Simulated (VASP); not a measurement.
## K2Te: a GW gap and what it depends on

Aim: test the GW correction to the gap of K2Te. The starting structure is a measured crystal structure from the Crystallography Open Database. Cell and atoms stay as given.

Calculated with VASP 6.6.1; GW on LDA orbitals, with plane waves and PAW data sets made for GW.

### Step 1. The starting structure

The structure is cubic, space group Fm-3m (No. 225). The conventional cell has a = 8.233 Å, b = 8.233 Å, c = 8.233 Å, α = 90.00°, β = 90.00°, γ = 90.00°. Te has 8 K at 3.56 Å nearest. Nearest to K lie 4 Te at 3.56 Å. Farther neighbours and most contacts between anions are not listed.

As a file:

```cif
data_structure
_symmetry_space_group_name_H-M 'Fm-3m'
_symmetry_Int_Tables_number 225
_cell_length_a 8.2330
_cell_length_b 8.2330
_cell_length_c 8.2330
_cell_angle_alpha 90.000
_cell_angle_beta 90.000
_cell_angle_gamma 90.000
_cell_volume 558.05
loop_
_atom_site_label
_atom_site_type_symbol
_atom_site_symmetry_multiplicity
_atom_site_Wyckoff_symbol
_atom_site_fract_x
_atom_site_fract_y
_atom_site_fract_z
_atom_site_occupancy
Te1 Te 4 a 0.00000 0.00000 0.00000 1
K1 K 8 c 0.25000 0.25000 0.75000 1
```

### Step 2. G0W0 (response cutoff 100 eV, 2×2×2 mesh)

It reads the orbitals and their derivatives (WAVECAR and WAVEDER) of a run with the empty bands, which follows a ground-state run; neither is shown.

Input file INCAR:

```
SYSTEM = K2Te
PREC = Accurate
ENCUT = 300
ISMEAR = 0
SIGMA = 0.01
LREAL = .FALSE.
GGA = CA
NBANDS = 320
ALGO = EVGW0
NELMGW = 1
ENCUTGW = 100
NOMEGA = 40
PRECFOCK = Fast
NBANDSGW = 20
LWAVE = .FALSE.
LCHARG = .FALSE.
```

Input file POSCAR:

```
K2Te
1.0
    0.0000000000      4.1165000000      4.1165000000
    4.1165000000      0.0000000000      4.1165000000
    4.1165000000      4.1165000000      0.0000000000
Te K
1 2
Direct
    0.0000000000      0.0000000000      0.0000000000
    0.7500000000      0.7500000000      0.7500000000
    0.2500000000      0.2500000000      0.2500000000
```

Input file KPOINTS:

```
Automatic mesh
0
Gamma
2 2 2
0 0 0
```

Potentials, in the order of the species: Te_GW and K_sv_GW (LDA family, release 64).

The run is started by

```bash
> mpirun -np 4 vasp_std
```

Log:

```text
[banner, memory and clock lines left out]
running    4 mpi-ranks, on    1 nodes
 distrk:  each k-point on    4 cores,    1 groups
 distr:  one band on    1 cores,    4 groups

 POSCAR found type information on POSCAR TeK
 POSCAR found :  2 types and       3 ions
|                                                                             |
|           W    W    AA    RRRRR   N    N  II  N    N   GGGG   !!!           |
|           W    W   A  A   R    R  NN   N  II  NN   N  G    G  !!!           |
|           W    W  A    A  R    R  N N  N  II  N N  N  G       !!!           |
|           W WW W  AAAAAA  RRRRR   N  N N  II  N  N N  G  GGG   !            |
|           WW  WW  A    A  R   R   N   NN  II  N   NN  G    G                |
|           W    W  A    A  R    R  N    N  II  N    N   GGGG   !!!           |
|                                                                             |
|     The default for ENCUTGWSOFT is different in this version of VASP.       |
|     please manually set ENCUTGWSOFT =100 in the INCAR file.                 |
|                                                                             |

 LDA part: xc-table for (Slater(with rela. corr.)+CA(PZ))
 , standard interpolation
 found WAVECAR, reading the header
 POSCAR, INCAR and KPOINTS ok, starting setup
 FFT: planning ... GRIDC
 FFT: planning ... GRID_SOFT
 FFT: planning ... GRID
 reading WAVECAR
 the WAVECAR file was read successfully
 initial charge from wavefunction
 available memory per node:    261.71 GB, setting MAXMEM to    267995

 The Fermi energy was updated, please check that it is located mid-gap
 values below the HOMO (VB) or above the LUMO (CB) will cause erroneous energies
 E-fermi :   1.6756

 calculate exact exchange contribution
 the WAVEDER file was read successfully
energies w=
    0.000    0.000    0.775    0.000    1.546    0.000    2.308    0.000
    3.058    0.000    3.793    0.000    4.512    0.000    5.215    0.000
    5.902    0.000    6.575    0.000    7.237    0.000    7.889    0.000
    8.535    0.000    9.179    0.000    9.823    0.000   10.473    0.000
   11.132    0.000   11.806    0.000   12.500    0.000   13.221    0.000
   13.976    0.000   14.774    0.000   15.625    0.000   16.542    0.000
   17.541    0.000   18.641    0.000   19.869    0.000   21.257    0.000
   22.850    0.000   24.708    0.000   26.918    0.000   29.602    0.000
   32.945    0.000   37.237    0.000   42.959    0.000   50.973    0.000
   62.984    0.000   82.918    0.000  122.260    0.000  235.197    0.000
 responsefunction array rank=     332
 LDA part: xc-table for (Slater(with rela. corr.)+CA(PZ))
 , standard interpolation

 min. memory requirement per mpi rank    162.6 MB, per node    650.2 MB

 allocating  10 responsefunctions rank=   332
 shmem allocating  40 responsefunctions rank=   332
 response function shared by NCSHMEM nodes    1
 Doing           10  frequencies on each core in blocks of           40
NQ=   1    0.0000    0.0000    0.0000,
|.........|.........|.........|.........|.........|.........|.........|.........
 performed         97000 updates of chi_q(r,r)
[... 6 lines left out ...]
|.........|.........|.........|.........|.........|.........|.........|.........
 performed        406000 updates of chi_q(r,r)
 total number of BLAS operations        354.39 Gflops
 resolving degeneracies of screened two electron integrals

 calculate QP shifts <psi_nk| G(iteration)W_0 |psi_nk>: iteration 1
 entering main loop
```

It took 7.6 s on 4 MPI ranks of Intel Xeon 6975P-C (Granite Rapids), shared host; peak memory 0.91 GiB; 28 s of CPU time.

Lines that name or quote the potential files are left out of all logs, and their timing lines are given in words.

From OUTCAR (step 2):

```text
ion  position               nearest neighbor table
   1  0.000  0.000  0.000-   2 3.56   2 3.56   2 3.56   2 3.56   3 3.56   3 3.56   3 3.56   3 3.56

  LATTYP: Found a face centered cubic cell.
 ALAT       =     8.2330000000

 Subroutine GETGRP returns: Found 48 space group operations
 (whereof 48 operations were pure point group operations)

The static configuration has the point symmetry O_h .

 Found      3 irreducible k-points:

   k-points           NKPTS =      3   k-points in BZ     NKDIM =      8   number of bands    NBANDS=    320

   dimension x,y,z NGX =    36 NGY =   36 NGZ =   36
   dimension x,y,z NGXF=    72 NGYF=   72 NGZF=   72

   ENCUT  =  300.0 eV  22.05 Ry    4.70 a.u.   8.22  8.22  8.22*2*pi/ulx,y,z

   NELECT =      24.0000    total number of electrons

  energy-cutoff  :      300.00
  volume of cell :      139.51
      direct lattice vectors                 reciprocal lattice vectors
     0.000000000  4.116500000  4.116500000    -0.121462407  0.121462407  0.121462407
     4.116500000  0.000000000  4.116500000     0.121462407 -0.121462407  0.121462407
     4.116500000  4.116500000  0.000000000     0.121462407  0.121462407 -0.121462407

 k-points in reciprocal lattice and weights: Automatic mesh
   0.00000000  0.00000000  0.00000000       0.125
   0.50000000  0.00000000  0.00000000       0.500
   0.50000000  0.50000000  0.00000000       0.375

 E-fermi :   1.6756

 QP shifts <psi_nk| G(iteration)W_0 |psi_nk>: iteration 1
 for sc-GW calculations column KS-energies equals QP-energies in previous step
 and V_xc(KS)=  KS-energies - (<T + V_ion + V_H > + <T+V_H+V_ion>^1  + <V_x>^1)
 k-point   1 :       0.0000    0.0000    0.0000
  band No.  KS-energies  QP-energies   sigma(KS)   V_xc(KS)     V^pw_x(r,r')   Z            occupation Imag(sigma)
    ...
      9      -7.7920      -8.5087     -12.3834     -11.3413     -17.0236       0.6878       2.0000       1.3076
     10       0.6987      -0.1912     -11.0254      -9.8167     -12.3262       0.7362       2.0000       0.2241
     11       0.6987      -0.1912     -11.0254      -9.8167     -12.3262       0.7362       2.0000       0.2241
     12       0.6987      -0.1912     -11.0254      -9.8167     -12.3262       0.7362       2.0000       0.2241
     13       2.6025       3.1820      -5.4811      -6.2240      -2.4703       0.7801       0.0000      -0.2119
     14       5.5103       6.6293      -6.7293      -8.1884      -3.3010       0.7669       0.0000      -0.2435
     15       5.5103       6.6293      -6.7293      -8.1884      -3.3010       0.7669       0.0000      -0.2435
     16       6.9511       7.6980      -6.8417      -7.8259      -3.3664       0.7589       0.0000      -0.2747
    ...

 k-point   2 :       0.5000    0.0000    0.0000
  band No.  KS-energies  QP-energies   sigma(KS)   V_xc(KS)     V^pw_x(r,r')   Z            occupation Imag(sigma)
    ...
      9      -7.6715      -8.3986     -12.6237     -11.6031     -17.2162       0.7124       2.0000       1.2802
     10      -0.0038      -0.9590     -10.2485      -8.9611     -11.5188       0.7420       2.0000       0.2298
     11       0.7486      -0.1566     -11.1731      -9.9536     -12.4836       0.7423       2.0000       0.2233
     12       0.7486      -0.1566     -11.1731      -9.9536     -12.4836       0.7423       2.0000       0.2233
     13       4.3786       5.0762      -6.0633      -6.9664      -2.8034       0.7724       0.0000      -0.2300
     14       5.1426       5.6667      -5.8717      -6.5561      -2.6655       0.7657       0.0000      -0.2923
     15       5.4999       6.3154      -6.1598      -7.2220      -2.8624       0.7677       0.0000      -0.2489
     16       5.4999       6.3154      -6.1598      -7.2220      -2.8624       0.7677       0.0000      -0.2489
    ...

 k-point   3 :       0.5000    0.5000    0.0000
  band No.  KS-energies  QP-energies   sigma(KS)   V_xc(KS)     V^pw_x(r,r')   Z            occupation Imag(sigma)
    ...
      9      -7.6358      -8.3640     -12.6813     -11.6697     -17.2612       0.7198       2.0000       1.2737
     10      -0.0642      -0.9976     -10.2475      -8.9791     -11.5126       0.7359       2.0000       0.2353
     11       0.7172      -0.2039     -11.1877      -9.9414     -12.5076       0.7391       2.0000       0.2223
     12       0.7172      -0.2039     -11.1877      -9.9414     -12.5076       0.7391       2.0000       0.2223
     13       3.6591       4.1233      -5.0892      -5.6876      -2.1507       0.7757       0.0000      -0.2278
     14       4.7601       5.6201      -6.4500      -7.5658      -3.0950       0.7708       0.0000      -0.2310
     15       6.4773       7.8472      -7.2754      -9.0887      -3.4668       0.7555       0.0000      -0.3046
     16       6.7836       7.6113      -7.3999      -8.4937      -3.7970       0.7567       0.0000      -0.3328
    ...
```

G0W0 (response cutoff 100 eV, 2×2×2 mesh): the quasiparticle gap on this mesh is 3.339 eV, +1.485 eV from the LDA gap on the same points, with 320 bands.

### Step 3. G0W0 (response cutoff 160 eV, 2×2×2 mesh)

It reads the orbitals and their derivatives (WAVECAR and WAVEDER) of a run with the empty bands, which follows a ground-state run; neither is shown.

INCAR: that of step 2 with these lines changed.

```diff
@@ -7,6 +7,6 @@
 GGA = CA
-NBANDS = 320
+NBANDS = 644
 ALGO = EVGW0
 NELMGW = 1
-ENCUTGW = 100
+ENCUTGW = 160
 NOMEGA = 40
```

POSCAR is that of step 2.

KPOINTS is that of step 2.

The run is started by

```bash
> mpirun -np 4 vasp_std
```

Log:

```text
[banner, memory and clock lines left out]
running    4 mpi-ranks, on    1 nodes
[...]
|                                                                             |
|           W    W    AA    RRRRR   N    N  II  N    N   GGGG   !!!           |
|           W    W   A  A   R    R  NN   N  II  NN   N  G    G  !!!           |
|           W    W  A    A  R    R  N N  N  II  N N  N  G       !!!           |
|           W WW W  AAAAAA  RRRRR   N  N N  II  N  N N  G  GGG   !            |
|           WW  WW  A    A  R   R   N   NN  II  N   NN  G    G                |
|           W    W  A    A  R    R  N    N  II  N    N   GGGG   !!!           |
|                                                                             |
|     The default for ENCUTGWSOFT is different in this version of VASP.       |
|     please manually set ENCUTGWSOFT =160 in the INCAR file.                 |
|                                                                             |

 LDA part: xc-table for (Slater(with rela. corr.)+CA(PZ))
[...]
63.051    0.000   83.040    0.000  122.536    0.000  236.258    0.000
 responsefunction array rank=     648
 LDA part: xc-table for (Slater(with rela. corr.)+CA(PZ))
 , standard interpolation

 min. memory requirement per mpi rank    427.9 MB, per node   1711.6 MB

 allocating  10 responsefunctions rank=   648
 shmem allocating  40 responsefunctions rank=   648
 response function shared by NCSHMEM nodes    1
 Doing           10  frequencies on each core in blocks of           40
NQ=   1    0.0000    0.0000    0.0000,
|.........|.........|.........|.........|.........|.........|.........|.........
 performed        198000 updates of chi_q(r,r)
[... 3 lines left out ...]
 performed        525000 updates of chi_q(r,r)
 total number of BLAS operations       1694.11 Gflops
NQ=   3    0.5000    0.5000    0.0000,
|.........|.........|.........|.........|.........|.........|.........|.........
 performed        826000 updates of chi_q(r,r)
 total number of BLAS operations       2670.28 Gflops
 resolving degeneracies of screened two electron integrals

 calculate QP shifts <psi_nk| G(iteration)W_0 |psi_nk>: iteration 1
 entering main loop
[key lines of the parts left out:]
E-fermi :   1.6756
```

It took 29 s on 4 MPI ranks; peak memory 2.1 GiB.

OUTCAR, selected parts (step 3):

```text
 QP shifts <psi_nk| G(iteration)W_0 |psi_nk>: iteration 1
 for sc-GW calculations column KS-energies equals QP-energies in previous step
 and V_xc(KS)=  KS-energies - (<T + V_ion + V_H > + <T+V_H+V_ion>^1  + <V_x>^1)
 k-point   1 :       0.0000    0.0000    0.0000
  band No.  KS-energies  QP-energies   sigma(KS)   V_xc(KS)     V^pw_x(r,r')   Z            occupation Imag(sigma)
    ...
      9      -7.7920      -8.7388     -12.7186     -11.3413     -17.0236       0.6874       2.0000       1.2571
     10       0.6987      -0.3158     -11.1953      -9.8167     -12.3262       0.7359       2.0000       0.2137
     11       0.6987      -0.3158     -11.1953      -9.8167     -12.3262       0.7359       2.0000       0.2137
     12       0.6987      -0.3158     -11.1953      -9.8167     -12.3262       0.7359       2.0000       0.2137
     13       2.6025       3.1372      -5.5384      -6.2240      -2.4703       0.7798       0.0000      -0.2144
     14       5.5103       6.5851      -6.7864      -8.1884      -3.3010       0.7666       0.0000      -0.2416
     15       5.5103       6.5851      -6.7864      -8.1884      -3.3010       0.7666       0.0000      -0.2416
     16       6.9511       7.6429      -6.9137      -7.8259      -3.3664       0.7584       0.0000      -0.2704
    ...

[... 1 part as in an earlier step ...]

[... 2 further parts left out ...]
[key lines of the parts left out:]
E-fermi :   1.6756
```

G0W0 (response cutoff 160 eV, 2×2×2 mesh): the quasiparticle gap on this mesh is 3.422 eV, +1.569 eV from the LDA gap on the same points, with 644 bands.

### Step 4. G0W0 (response cutoff 240 eV, 2×2×2 mesh)

It reads the orbitals and their derivatives (WAVECAR and WAVEDER) of a run with the empty bands, which follows a ground-state run; neither is shown.

INCAR: that of step 3 with these lines changed.

```diff
@@ -7,6 +7,6 @@
 GGA = CA
-NBANDS = 644
+NBANDS = 1180
 ALGO = EVGW0
 NELMGW = 1
-ENCUTGW = 160
+ENCUTGW = 240
 NOMEGA = 40
```

POSCAR is that of step 3.

KPOINTS is that of step 3.

The run is started by

```bash
> mpirun -np 4 vasp_std
```

Log:

```text
[banner, memory and clock lines left out]
running    4 mpi-ranks, on    1 nodes
[...]
|                                                                             |
|           W    W    AA    RRRRR   N    N  II  N    N   GGGG   !!!           |
|           W    W   A  A   R    R  NN   N  II  NN   N  G    G  !!!           |
|           W    W  A    A  R    R  N N  N  II  N N  N  G       !!!           |
|           W WW W  AAAAAA  RRRRR   N  N N  II  N  N N  G  GGG   !            |
|           WW  WW  A    A  R   R   N   NN  II  N   NN  G    G                |
|           W    W  A    A  R    R  N    N  II  N    N   GGGG   !!!           |
|                                                                             |
|     The default for ENCUTGWSOFT is different in this version of VASP.       |
|     please manually set ENCUTGWSOFT =240 in the INCAR file.                 |
|                                                                             |

 LDA part: xc-table for (Slater(with rela. corr.)+CA(PZ))
[...]
65.924    0.000   88.346    0.000  134.997    0.000  289.626    0.000
 responsefunction array rank=    1244
 LDA part: xc-table for (Slater(with rela. corr.)+CA(PZ))
 , standard interpolation

 min. memory requirement per mpi rank   1338.5 MB, per node   5353.9 MB

 allocating  10 responsefunctions rank=  1244
 shmem allocating  40 responsefunctions rank=  1244
 response function shared by NCSHMEM nodes    1
 Doing           10  frequencies on each core in blocks of           40
NQ=   1    0.0000    0.0000    0.0000,
|.........|.........|.........|.........|.........|.........|.........|.........
 performed        365000 updates of chi_q(r,r)
 total number of BLAS operations       4522.12 Gflops
NQ=   2    0.5000    0.0000    0.0000,
|.........|.........|.........|.........|.........|.........|.........|.........
 performed        966000 updates of chi_q(r,r)
 total number of BLAS operations      11113.17 Gflops
NQ=   3    0.5000    0.5000    0.0000,
|.........|.........|.........|.........|.........|.........|.........|.........
 performed       1520000 updates of chi_q(r,r)
 total number of BLAS operations      17104.54 Gflops
 resolving degeneracies of screened two electron integrals

 calculate QP shifts <psi_nk| G(iteration)W_0 |psi_nk>: iteration 1
 entering main loop
[key lines of the parts left out:]
E-fermi :   1.6756
```

It took 2.3 min on 4 MPI ranks; peak memory 5.8 GiB.

From OUTCAR (step 4):

```text
 QP shifts <psi_nk| G(iteration)W_0 |psi_nk>: iteration 1
 for sc-GW calculations column KS-energies equals QP-energies in previous step
 and V_xc(KS)=  KS-energies - (<T + V_ion + V_H > + <T+V_H+V_ion>^1  + <V_x>^1)
 k-point   1 :       0.0000    0.0000    0.0000
  band No.  KS-energies  QP-energies   sigma(KS)   V_xc(KS)     V^pw_x(r,r')   Z            occupation Imag(sigma)
    ...
      9      -7.7920      -8.8434     -12.8492     -11.3413     -17.0236       0.6973       2.0000       1.2236
     10       0.6987      -0.3692     -11.2676      -9.8167     -12.3262       0.7360       2.0000       0.1747
     11       0.6987      -0.3692     -11.2676      -9.8167     -12.3262       0.7360       2.0000       0.1747
     12       0.6987      -0.3692     -11.2676      -9.8167     -12.3262       0.7360       2.0000       0.1747
     13       2.6025       3.1118      -5.5710      -6.2240      -2.4703       0.7799       0.0000      -0.2338
     14       5.5103       6.5612      -6.8170      -8.1884      -3.3010       0.7663       0.0000      -0.2695
     15       5.5103       6.5612      -6.8170      -8.1884      -3.3010       0.7663       0.0000      -0.2695
     16       6.9511       7.6161      -6.9487      -7.8259      -3.3664       0.7581       0.0000      -0.2903
    ...

[... 1 part as in an earlier step ...]

[... 2 further parts left out ...]
[key lines of the parts left out:]
E-fermi :   1.6756
```

G0W0 (response cutoff 240 eV, 2×2×2 mesh): the quasiparticle gap on this mesh is 3.454 eV, +1.600 eV from the LDA gap on the same points, with 1180 bands.

### Going back to the frequency grid

The frequency grid of the run of step 4 drew no warning, which doesn't mean that it is fine enough. The input set NOMEGA = 40 and nothing else about the grid, which reaches 290 eV with a spacing of 0.65 eV near 10 eV. Unless CSHIFT is set, fewer frequencies also mean a wider broadening of the response, and a wide broadening shifts the quasiparticle levels.

The rerun takes more frequencies, sets the end of the grid's dense part (OMEGAMAX), and fixes CSHIFT so that grid and broadening can be tested one at a time. After a fresh ground state and empty bands, the GW step runs with these changes:

```diff
-NOMEGA = 40
+NOMEGA = 768
+MAXMEM = 1400
+OMEGAMAX = 30
+CSHIFT = 0.2
```

MAXMEM only caps each rank's memory. Started by `mpirun -np 20 vasp_std`, it gives these band edges in OUTCAR:

```text
 k-point   2 :       0.5000    0.0000    0.0000
  band No.  KS-energies  QP-energies   sigma(KS)   V_xc(KS)     V^pw_x(r,r')   Z            occupation Imag(sigma)
    ...
     12       0.7486      -0.2370     -11.3345      -9.9536     -12.4836       0.7138       2.0000       0.0320
    ...
 k-point   1 :       0.0000    0.0000    0.0000
  band No.  KS-energies  QP-energies   sigma(KS)   V_xc(KS)     V^pw_x(r,r')   Z            occupation Imag(sigma)
    ...
     13       2.6025       3.0231      -5.6661      -6.2240      -2.4703       0.7538       0.0000      -0.0611
```

The series that tests it:

| run | NOMEGA | OMEGAMAX (eV) | CSHIFT (eV) | spacing near 10 eV (eV) | gap (eV) | wall time |
| --- | --- | --- | --- | --- | --- | --- |
| first run | 40 | default | default | 0.65 | 3.454 | 2.3 min |
| the same again | 40 | default | default | 0.65 | 3.454 | 1.9 min |
| test | 192 | 30 | 0.4 | 0.30 | 3.300 | 5.9 min |
| test | 192 | 30 | 0.2 | 0.30 | 3.269 | 6 min |
| test | 384 | 30 | 0.2 | 0.15 | 3.252 | 11 min |
| rerun | 768 | 30 | 0.2 | 0.08 | 3.260 | 25 min |
| test | 768 | 30 | 0.1 | 0.08 | 3.266 | 24 min |

Doubling the grid from 384 to 768 points moves the gap by 8 meV. Halving the broadening from 0.4 to 0.2 eV moves it by 31 meV, and halving it again by 6 meV. That leaves about 0.02 eV of doubt from the frequency integration. The first run was on 4 MPI ranks of Intel Xeon 6975P-C (Granite Rapids), shared host. The new runs used another build of VASP 6.6.1, on 20 MPI ranks of AMD EPYC (Zen 3) in a virtual machine, shared host.

Each of these GW runs was repeated in this way:

| run | first gap (eV) | rerun (eV) | change (eV) | direct gap (eV) | NOMEGA | last doubling (eV) | wall time, on various hosts |
| --- | --- | --- | --- | --- | --- | --- | --- |
| G0W0 on LDA, 320 bands, ENCUTGW 100 eV (step 2) | 3.339 | 3.162 | -0.177 | 3.373 → 3.202 | 40 → 384 | -0.010 | 7.6 s (4 ranks) → 58 s (4 ranks) |
| G0W0 on LDA, 644 bands, ENCUTGW 160 eV (step 3) | 3.422 | 3.245 | -0.178 | 3.453 → 3.282 | 40 → 384 | -0.008 | 29 s (4 ranks) → 3.3 min (28 ranks) |
| G0W0 on LDA, 1180 bands, ENCUTGW 240 eV (step 4) | 3.454 | 3.260 | -0.194 | 3.481 → 3.296 | 40 → 768 | +0.008 | 2.3 min (4 ranks) → 25 min (20 ranks) |

The coarse grids put every gap too high, by 0.18 to 0.19 eV. The reruns' values replace them. Differences between these gaps change by up to 0.017 eV. Any other number above that rests on the quasiparticle levels is still that of the coarse grid. Convergence in the bands, the response cutoff and the k mesh is a separate matter, which this test doesn't settle.

(Part 1 of 2 ends here.)

[Lines on the potential files, build, host, timing and source positions are cut from VASP's logs without a mark.]

[Logs are printed without paths, hosts, clocks, repeated set-up lines and the standing remarks that a program may print on its own settings, such as how far it seeks lower states.]

[Hosts, paths, dates, database ids (printed as entryN), source tags and the programs' standing remarks are cut or masked in the printed files.]
